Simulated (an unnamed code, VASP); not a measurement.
**Cross-check of Te2Mo between VASP and the unnamed code**

Wanted: the spread between two codes on one cell, functional and k mesh. The cell is taken from a series of runs on this material, whose earlier steps may have relaxed, scaled, displaced or heated it; both programs get it as it stands.

Main program and level: unnamed code; plane waves, with VASP 6.6.1 beside it; PBEsol.

## 1. Starting point

The cell holds 3 atoms: 1 Mo and 2 Te. Its edges and angles: a = 3.498 Å, b = 3.447 Å, c = 30.424 Å, α = 90.0°, β = 90.0°, γ = 120.5°. Vacuum lies along c.

## 2. The unnamed code: zone-centre phonons, PBEsol

The unnamed code runs on its PAW soft_1 files.

Second derivatives magnify differences that forces hide, and they need a tight electronic threshold.

The input, input.yaml:

```yaml
crystal:
  lattice:
    - [3.4981948836, 0.0, 0.0]
    - [-1.7490974418, 2.9701231731, 0.0]
    - [0.0, 0.0, 30.424]
  atoms:
    - { symbol: Mo, position: [0.0, 0.0, 0.328687878] }
    - { symbol: Te, position: [0.3353858763, 0.6707717525, 0.3894589895] }
    - { symbol: Te, position: [0.6646141237, 0.3292282475, 0.2679167665] }
  periodic: [true, true, false]
kpoints:
  mp_grid: { grid: [15, 15, 1] }
hamiltonian:
  xc: pbesol
  pseudopotentials: { kind: paw, paw: { folder: soft_1 }, xc_functional: pbe }
scf:
  occupations: { method: methfessel_paxton, width: 0.2 }
output:
  eigenvalues: true
phonons:
  method: dfpt
```

The run is started by

```bash
> dft run input.yaml --threads 4 --pin off --max-ram 16384MiB --backend cpu --events-out ev --progress --plain --runs-dir out
```

Numbers of over 12 decimals in the logs are rounded to 6 here.

The program printed:

```text
Warning: crystal.symmetry: narrowed to the stabiliser of the run's FFT grids — unitary ops 4 → 2. A phonons.method: dfpt run fills in the rows of the dynamical matrix that it does not solve by its symmetry operations, which is exact only for operations that map its FFT grids onto themselves: filled in by any other, the frequencies could depend on the order in which like atoms are typed, or, by more than the grids' own error, on where the crystal sits among the grids' points. Excluded: 2 operations. The run can therefore solve more perturbations, solve them on more k-points, or both, and cost more. [rest of the remark cut]
Engine: dft, aarch64-unknown-linux-gnu
Pseudopotentials: kind: paw
Pseudopotential: Mo, paw, valence charge 14, recommended cutoff 420 eV (normal), soft_1/Mo.paw
Pseudopotential: Te, paw, valence charge 16, recommended cutoff 420 eV (normal), soft_1/Te.paw
Functional definition: PBEsol
  exchange = pbesol_x
  correlation = pbesol_c
Crystal: 3 atoms, lattice volume = 316.107 Å³
Basis set: ecut = 420 eV, 6145 PW (Γ), exchange–correlation on 48×48×432 points (8 copies of the dense FFT grid, shifted against one another)
Bands: 28, of which v1, the nominal top of the filled ones, is band 23 counted from 1 (22 counted from 0)
Symmetry: 4 space group operations
k-points: 64 of 225 (irreducible under 2 space group operations, time reversal used)
Non-local potential: Mo, projectors of the file, l = 0: 3, l = 1: 2, l = 2: 2, l = 3: 1
Non-local potential: Te, projectors of the file, l = 0: 2, l = 1: 2, l = 2: 2, l = 3: 1
PAW form: soft (Blöchl's): semilocal exchange-correlation on the pseudo side does not see the compensation charge
PAW frozen core: Mo, regenerated for the run's functional, and the local potential with it (the file was generated under x = pbe(κ = 0.804, μ = 0.219515), c = pbe(β = 0.066725))
PAW frozen core: Te, regenerated for the run's functional, and the local potential with it (the file was generated under x = pbe(κ = 0.804, μ = 0.219515), c = pbe(β = 0.066725))
PAW one-centre angular grid: Mo, 590 points (default); XC on 64 Gauss nodes
PAW one-centre angular grid: Te, 590 points (default); XC on 64 Gauss nodes
Initial density: superposition of atomic densities (neutral atoms: chi_scale 0, normalization atom)
Initial wavefunctions: pseudopotential atomic-orbital guess
Functional: x = pbesol(κ = 0.804, μ = 0.123457), c = pbesol(β = 0.046)
SCF iter   1: F=—  HF=-18701.697739 eV  |F-HF|=—  |Δ(HF+E_count)|=         —  Δρ=2.39e-2  dr2=2.47e0  ethr=3.10e-3  ⟨swp⟩=15.8  Hψ=13918  notcnv=0
preconditioner: auto → LDOS  [metal: Δε(μ)=0.023 eV  Ē_g=7.692 eV  σ=0.200 eV  W_gap=0.10  n_scr=18 (ndim 8)  ℏωp=8.9 eV  f_vac=0.736  D(μ)=1.03/eV (n_scr^D=6)  β→1.0]
SCF iter   2: F=—  HF=-18701.465205 eV  |F-HF|=—  |Δ(HF+E_count)|=   2.33e-1  S|Δr|=    0.00e0  Δρ=2.09e-2  dr2=1.92e0  ethr=3.10e-3  ⟨swp⟩=4.2  Hψ=5046  notcnv=0
SCF iter   3: F=—  HF=-18700.983093 eV  |F-HF|=—  |Δ(HF+E_count)|=   4.82e-1  S|Δr|=    0.00e0  Δρ=3.68e-3  dr2=7.41e-2  ethr=3.10e-3  ⟨swp⟩=3.7  Hψ=4657  notcnv=0  defer=1
SCF iter   4: F=—  HF=-18700.969484 eV  |F-HF|=—  |Δ(HF+E_count)|=   1.36e-2  S|Δr|=    0.00e0  Δρ=7.11e-4  dr2=3.39e-3  ethr=1.61e-4  ⟨swp⟩=2.5  Hψ=3169  notcnv=0  defer=3
SCF iter   5: F=—  HF=-18700.968614 eV  |F-HF|=—  |Δ(HF+E_count)|=   8.70e-4  S|Δr|=    0.00e0  Δρ=2.24e-4  dr2=3.39e-4  ethr=7.38e-6  ⟨swp⟩=4.2  Hψ=4691  notcnv=0  defer=3
SCF iter   6: F=—  HF=-18700.968627 eV  |F-HF|=—  |Δ(HF+E_count)|=   1.30e-5  S|Δr|=    0.00e0  Δρ=5.37e-5  dr2=5.21e-6  ethr=7.36e-7  ⟨swp⟩=3.3  Hψ=3609  notcnv=0  defer=3
SCF iter   7: F=—  HF=-18700.968637 eV  |F-HF|=—  |Δ(HF+E_count)|=   9.67e-6  S|Δr|=    0.00e0  Δρ=9.90e-6  dr2=2.60e-7  ethr=1.13e-8  ⟨swp⟩=3.8  Hψ=4201  notcnv=0  defer=3
SCF iter   8: F=—  HF=-18700.968727 eV  |F-HF|=—  |Δ(HF+E_count)|=   9.06e-5  S|Δr|=    0.00e0  Δρ=1.61e-6  dr2=6.84e-9  ethr=5.65e-10  ⟨swp⟩=3.9  Hψ=4261  notcnv=0  defer=3
SCF iter   9: F=—  HF=-18700.968727 eV  |F-HF|=—  |Δ(HF+E_count)|=   2.66e-8  S|Δr|=    0.00e0  Δρ=3.16e-7  dr2=1.04e-9  ethr=1.49e-11  ⟨swp⟩=3.7  Hψ=4225  notcnv=0  defer=3
SCF iter  10: F=—  HF=-18700.968727 eV  |F-HF|=—  |Δ(HF+E_count)|=   1.95e-9  S|Δr|=    0.00e0  Δρ=8.59e-8  dr2=3.09e-11  ethr=2.26e-12  ⟨swp⟩=3.5  Hψ=3506  notcnv=0  defer=3
SCF iter  11: F=-18700.968727 eV  HF=-18700.968727 eV  |F-HF|=1.35e-10  |Δ(HF+E_count)|=  4.87e-10  S|Δr|=    0.00e0  Δρ=2.15e-8  dr2=1.45e-12  ethr=1.00e-12  ⟨swp⟩=16.8  Hψ=14611  notcnv=0
SCF 1 converged in 11 iterations: F = -18700.968727 eV  dr2 = 1.45e-12
  greatest PAW one-centre occupation: 0.998 electrons in one spin orbital (limit 2), on the Mo atom at site 0 (counted from 0), in its partial waves of l = 0
DFPT response loops at Γ: preconditioner auto → none (partly filled bands, converged f_vac=0.741); β = 0.50; Broyden in place of MSR1
SCF converged after 11 iterations
Stability not checked: this state was not tested for a lower state beside it, because cold or Methfessel-Paxton smearing, or corrected tetrahedra, fill the levels in a way that the test cannot read (fill_not_monotonic; see scf.lower_state_search)
Free energy (F): -18700.968727 eV
Harris-Foulkes:  -18700.968727 eV  (|F-HF|=1.35e-10)
Internal energy: -18700.971971 eV  (E = F + TS)
E sigma→0 (E₀):  -18700.969538 eV
Entropy (-TS):   0.003244 eV (1.081 meV/atom)
Fermi energy:    -4.250191 eV
--- Per-component energies (eV) ---
  E_band       = -1363.584809
  E_kinetic    = 768.589415
  E_local      = -109565.775814  (includes V_loc(G=0)·N_el)
  E_nonlocal   = 289.039493
  E_hartree    = 54261.487289
  E_xc         = -418.228152
  E_vxc        = -423.003647  (∫ρ·V_xc dr)
  E_paw        = -12342.942791  (= ΣΔE_a)
  E_vpaw       = -955.408869  (= ΣTr[D̂ρ^β])
  E_aug_tail   = 0.000220  (compensation charges beyond the density's cutoff)
  E_ewald      = 48305.899446
  E_core_change = 0.958922  (= ΣΔE_core)
  E_smearing   = 0.003244  (= −TS)
  E_closure    = 0.000000  (closes the sum)
  Σ components = -18700.968727   (vs F -18700.968727, Δ=0.00e0)
--- Band table (eV; the first three rows and the last of 64) ---
  k-point 0: bands = [... 19 lower, -6.6655, -5.6555, -5.1092, -4.9626, -2.8080, -2.6168, -0.6656, -0.5850, ... 1 higher]
  k-point 1: bands = [... 19 lower, -6.4771, -5.6608, -5.2000, -5.0696, -2.9375, -2.7865, -0.9562 (-0.9562°), -0.7103, ... 1 higher]
  k-point 2: bands = [... 19 lower, -6.3542, -5.8143, -5.3937, -5.3275, -3.4695, -2.7934, -1.8007, -0.9603, ... 1 higher]
  k-point 63: bands = [... 19 lower, -7.8243, -7.5733, -6.7454, -4.4898, -4.1357, -3.1791, -2.9065, -1.2018, ... 1 higher]
  ° read free of the cell's end (the report's vacuum.weakly_bound_levels)
--- Phonons (Γ-DFPT): 9 representative perturbations + reference, on 64 of 225 k-points (Σ response iterations 37) ---
  ASR residual: 1.383e-4 → 0.000e0 eV/Å²; symmetrization residual: 4.795e-5 eV/Å²
  The last average, over the group as it would stand without the narrowing to the FFT grids, took up to 5.431e-6 eV/Å² of the zone centre's force constants
  ASR residual per site (eV/Å²): 1.38e-4 7.27e-5 6.98e-5
  Γ frequencies (cm⁻¹): 0.00 0.00 0.00 112.00 112.96 161.49 174.92 179.93 250.24
  non-analytic LO–TO correction: not included (Born effective charges unavailable; polar crystals: no LO–TO splitting at Γ)
```

It took 2.8 min on 4 threads of Arm Neoverse V1, shared host; peak memory 2.1 GiB.

(Part 1 of 2 ends here.)

[Lines on the potential files, build, host, timing and source positions are cut from VASP's logs without a mark.]

[Logs are printed without paths, hosts, clocks, repeated set-up lines and the standing remarks that a program may print on its own settings, such as how far it seeks lower states.]

[Hosts, paths, dates, database ids (printed as entryN), source tags and the programs' standing remarks are cut or masked in the printed files.]

[VASP runs that did not converge can be left out without a line of their own.]
